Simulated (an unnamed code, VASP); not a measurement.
## WSeS in two plane-wave programs

One calculation is typed for both programs; each brings its own data sets. How far apart do they land? The cell is taken from a series of runs on this material, whose earlier steps may have relaxed, scaled, displaced or heated it; both programs get it as it stands.

Method: plane waves, with VASP 6.6.1 beside it; PBEsol, in the unnamed code.

### Step 1. The structure

The cell holds 3 atoms: 1 W, 1 S and 1 Se. Its edges and angles: a = 3.239 Å, b = 3.239 Å, c = 30.400 Å, α = 90.0°, β = 90.0°, γ = 120.0°. Vacuum lies along c.

Coordinates:

```cif
data_structure
_symmetry_space_group_name_H-M 'P 1'
_symmetry_Int_Tables_number 1
_cell_length_a 3.2391
_cell_length_b 3.2391
_cell_length_c 30.4000
_cell_angle_alpha 90.000
_cell_angle_beta 90.000
_cell_angle_gamma 120.000
_cell_volume 276.21
loop_
_atom_site_label
_atom_site_type_symbol
_atom_site_fract_x
_atom_site_fract_y
_atom_site_fract_z
_atom_site_occupancy
W1 W 0.33333 0.66667 0.32974 1
S2 S 0.66667 0.33333 0.37980 1
Se3 Se 0.66667 0.33333 0.27402 1
```

### Step 2. The unnamed code: zone-centre phonons, PBEsol, pair 1

The unnamed code runs on its PAW soft_1 files.

Second derivatives magnify differences that forces hide, and they need a tight electronic threshold.

Input file input.yaml:

```yaml
crystal:
  lattice:
    - [3.2390661806, 0.0, 0.0]
    - [-1.6195330903, 2.805113597, 0.0]
    - [0.0, 0.0, 30.4]
  atoms:
    - { symbol: W, position: [0.3333333333, 0.6666666667, 0.3297421626] }
    - { symbol: S, position: [0.6666666667, 0.3333333333, 0.3797954308] }
    - { symbol: Se, position: [0.6666666667, 0.3333333333, 0.2740150381] }
  periodic: [true, true, false]
kpoints:
  mp_grid: { grid: [12, 12, 1] }
hamiltonian:
  xc: pbesol
  pseudopotentials: { kind: paw, paw: { folder: soft_1 }, xc_functional: pbe }
scf:
  occupations: { method: fixed }
output:
  eigenvalues: true
phonons:
  method: dfpt
```

On the command line:

```bash
> dft run input.yaml --threads 4 --pin off --max-ram 16384MiB --backend cpu --events-out ev --progress --plain --runs-dir out
```

Numbers of over 12 decimals in the logs are rounded to 6 here.

The log of the run:

```text
Engine: dft, aarch64-unknown-linux-gnu
Pseudopotentials: kind: paw
Pseudopotential: W, paw, valence charge 14, recommended cutoff 420 eV (normal), soft_1/W.paw
Pseudopotential: S, paw, valence charge 6, recommended cutoff 420 eV (normal), soft_1/S.paw
Pseudopotential: Se, paw, valence charge 16, recommended cutoff 420 eV (normal), soft_1/Se.paw
Functional definition: PBEsol
  exchange = pbesol_x
  correlation = pbesol_c
Crystal: 3 atoms, lattice volume = 276.213 Å³
Basis set: ecut = 420 eV, 5489 PW (Γ), exchange–correlation on 48×48×432 points (8 copies of the dense FFT grid, shifted against one another)
Bands: 22, of which v1, the nominal top of the filled ones, is band 18 counted from 1 (17 counted from 0)
Symmetry: 6 space group operations
k-points: 43 of 144 (irreducible under 2 space group operations, time reversal used)
Non-local potential: W, projectors of the file, l = 0: 3, l = 1: 2, l = 2: 2, l = 3: 1
Non-local potential: S, projectors of the file, l = 0: 2, l = 1: 2, l = 2: 1
Non-local potential: Se, projectors of the file, l = 0: 2, l = 1: 2, l = 2: 3, l = 3: 1
PAW form: soft (Blöchl's): semilocal exchange-correlation on the pseudo side does not see the compensation charge
PAW frozen core: W, regenerated for the run's functional, and the local potential with it (the file was generated under x = pbe(κ = 0.804, μ = 0.219515), c = pbe(β = 0.066725))
PAW frozen core: S, regenerated for the run's functional, and the local potential with it (the file was generated under x = pbe(κ = 0.804, μ = 0.219515), c = pbe(β = 0.066725))
PAW frozen core: Se, regenerated for the run's functional, and the local potential with it (the file was generated under x = pbe(κ = 0.804, μ = 0.219515), c = pbe(β = 0.066725))
PAW one-centre angular grid: W, 590 points (default); XC on 64 Gauss nodes
PAW one-centre angular grid: S, 110 points (default); XC on 64 Gauss nodes
PAW one-centre angular grid: Se, 590 points (default); XC on 64 Gauss nodes
Initial density: superposition of atomic densities (neutral atoms: chi_scale 0, normalization atom)
Initial wavefunctions: pseudopotential atomic-orbital guess
Functional: x = pbesol(κ = 0.804, μ = 0.123457), c = pbesol(β = 0.046)
SCF iter   1: F=—  HF=-16569.274186 eV  |F-HF|=—  |Δ(HF+E_count)|=         —  Δρ=1.80e-2  dr2=1.43e0  ethr=3.10e-3  ⟨swp⟩=7.2  Hψ=5439  notcnv=0  defer=77
preconditioner: auto → Resta (q_TF=auto, 1.943 Å⁻¹)  ε∞=2.2  [insulator: Δε(μ)=1.568 eV  Ē_g=8.778 eV  n_scr=18 (ndim 8)  ℏωp=9.5 eV  f_vac=0.764  ε∞_Penn≈2.2  vacuum switching on, ρ_ref=5.6e-3 e/Å³]
SCF iter   2: F=—  HF=-16568.988452 eV  |F-HF|=—  |Δ(HF+E_count)|=   2.86e-1  Δρ=9.35e-3  dr2=9.93e-1  ethr=3.10e-3  ⟨swp⟩=4.6  Hψ=2159  notcnv=0  defer=80
SCF iter   3: F=—  HF=-16568.984079 eV  |F-HF|=—  |Δ(HF+E_count)|=   4.37e-3  Δρ=6.89e-3  dr2=1.15e0  ethr=2.76e-3  ⟨swp⟩=4.0  Hψ=1596  notcnv=0  defer=77
SCF iter   4: F=—  HF=-16568.870636 eV  |F-HF|=—  |Δ(HF+E_count)|=   1.13e-1  Δρ=2.31e-3  dr2=1.25e-2  ethr=2.76e-3  ⟨swp⟩=3.3  Hψ=1498  notcnv=0  defer=75
SCF iter   5: F=—  HF=-16568.879927 eV  |F-HF|=—  |Δ(HF+E_count)|=   9.29e-3  Δρ=1.58e-3  dr2=1.10e-2  ethr=3.47e-5  ⟨swp⟩=4.6  Hψ=2388  notcnv=0  defer=85
SCF iter   6: F=—  HF=-16568.877998 eV  |F-HF|=—  |Δ(HF+E_count)|=   1.93e-3  Δρ=4.42e-4  dr2=1.51e-3  ethr=3.07e-5  ⟨swp⟩=3.7  Hψ=1885  notcnv=0  defer=84
SCF iter   7: F=—  HF=-16568.877897 eV  |F-HF|=—  |Δ(HF+E_count)|=   1.01e-4  Δρ=1.37e-4  dr2=6.40e-5  ethr=4.19e-6  ⟨swp⟩=3.4  Hψ=1906  notcnv=0  defer=86
SCF iter   8: F=—  HF=-16568.877909 eV  |F-HF|=—  |Δ(HF+E_count)|=   1.23e-5  Δρ=3.46e-5  dr2=1.19e-5  ethr=1.78e-7  ⟨swp⟩=3.2  Hψ=1711  notcnv=0  defer=86
SCF iter   9: F=—  HF=-16568.877907 eV  |F-HF|=—  |Δ(HF+E_count)|=   2.80e-6  Δρ=8.49e-6  dr2=4.44e-7  ethr=3.29e-8  ⟨swp⟩=3.7  Hψ=1859  notcnv=0  defer=81
SCF iter  10: F=—  HF=-16568.877906 eV  |F-HF|=—  |Δ(HF+E_count)|=   8.19e-7  Δρ=2.18e-6  dr2=1.05e-8  ethr=1.23e-9  ⟨swp⟩=3.5  Hψ=2069  notcnv=0  defer=77
SCF iter  11: F=—  HF=-16568.877906 eV  |F-HF|=—  |Δ(HF+E_count)|=   2.15e-8  Δρ=5.75e-7  dr2=2.68e-9  ethr=2.92e-11  ⟨swp⟩=4.2  Hψ=2260  notcnv=0  defer=77
SCF iter  12: F=-16568.877906 eV  HF=-16568.877906 eV  |F-HF|=4.73e-10  |Δ(HF+E_count)|=   3.70e-9  Δρ=1.01e-7  dr2=4.16e-11  ethr=1.00e-12  ⟨swp⟩=19.1  Hψ=11012  notcnv=0
SCF 1 converged in 12 iterations: F = -16568.877906 eV  dr2 = 4.16e-11
  greatest PAW one-centre occupation: 1.000 electrons in one spin orbital (limit 2), on the Se atom at site 2 (counted from 0), in its partial waves of l = 2
DFPT response loops at Γ: preconditioner auto → none (the input reference at scf.mixing.eps_inf says where Resta's filter doesn't serve); β = 0.50; Broyden in place of MSR1
SCF converged after 12 iterations
Free energy (F): -16568.877906 eV
Harris-Foulkes:  -16568.877906 eV  (|F-HF|=4.73e-10)
Internal energy: -16568.877906 eV  (E = F + TS)
E sigma→0 (E₀):  -16568.877906 eV
Fermi energy:    -5.503860 eV
--- Per-component energies (eV) ---
  E_band       = -1145.078761
  E_kinetic    = 639.102932
  E_local      = -82421.049011  (includes V_loc(G=0)·N_el)
  E_nonlocal   = -340.656832
  E_hartree    = 40872.445661
  E_xc         = -438.868236
  E_vxc        = -404.543403  (∫ρ·V_xc dr)
  E_paw        = -11129.566625  (= ΣΔE_a)
  E_vpaw       = -362.823545  (= ΣTr[D̂ρ^β])
  E_aug_tail   = -0.000223  (compensation charges beyond the density's cutoff)
  E_ewald      = 36248.422170
  E_core_change = 1.292259  (= ΣΔE_core)
  E_smearing   = -0.000000  (= −TS)
  E_closure    = -0.000000  (closes the sum)
  Σ components = -16568.877906   (vs F -16568.877906, Δ=0.00e0)
--- Band table (eV; the first three rows and the last of 43) ---
  k-point 0: bands = [... 14 lower, -7.6687, -6.8083, -6.8083, -5.5166, -2.5288, -2.5288, -2.2524, -2.2524]
  k-point 1: bands = [... 14 lower, -7.8744, -6.9619, -6.7802, -5.5653, -2.7145, -2.6168, -2.4354, -2.2720]
  k-point 2: bands = [... 14 lower, -8.0118, -7.2347, -6.8771, -5.8136, -3.2381, -2.6906, -2.6889, -1.8440]
  k-point 42: bands = [... 14 lower, -8.9557, -8.7476, -7.3445, -6.0290, -3.2480, -2.4671, -2.1634, -0.6087]
--- Phonons (Γ-DFPT): 6 representative perturbations + reference, on 43 of 144 k-points (Σ response iterations 31) ---
  k mesh reduced under 2 symmetry operations, with k and −k counted as one. Each operation leaves every solved perturbation unchanged. A smaller set is not used because it would not reduce the number of displacements times k-points to solve
  ASR residual: 9.607e-5 → 0.000e0 eV/Å²; symmetrization residual: 1.015e-5 eV/Å²
  ASR residual per site (eV/Å²): 5.50e-5 4.46e-5 9.61e-5
  Γ frequencies (cm⁻¹): 0.00 0.00 0.00 201.38 201.38 279.53 327.49 327.49 414.86
  non-analytic LO–TO correction: not included (Born effective charges unavailable; polar crystals: no LO–TO splitting at Γ)
```

The job ended after 78 s (4 threads of Arm Neoverse V1, shared host; peak memory 1.3 GiB).

In the SCF lines HF is the Harris–Foulkes energy and dr2 the Hartree energy of the density residual, in eV; the loop may stop once dr2 is under the threshold and the program's other checks hold. Hψ counts applications of the Hamiltonian.

(Continued in part 2 of 3.)

[Lines on the potential files, build, host, timing and source positions are cut from VASP's logs without a mark.]

[Logs are printed without paths, hosts, clocks, repeated set-up lines and the standing remarks that a program may print on its own settings, such as how far it seeks lower states.]

[Hosts, paths, dates, database ids (printed as entryN), source tags and the programs' standing remarks are cut or masked in the printed files.]

[VASP runs that did not converge can be left out without a line of their own.]
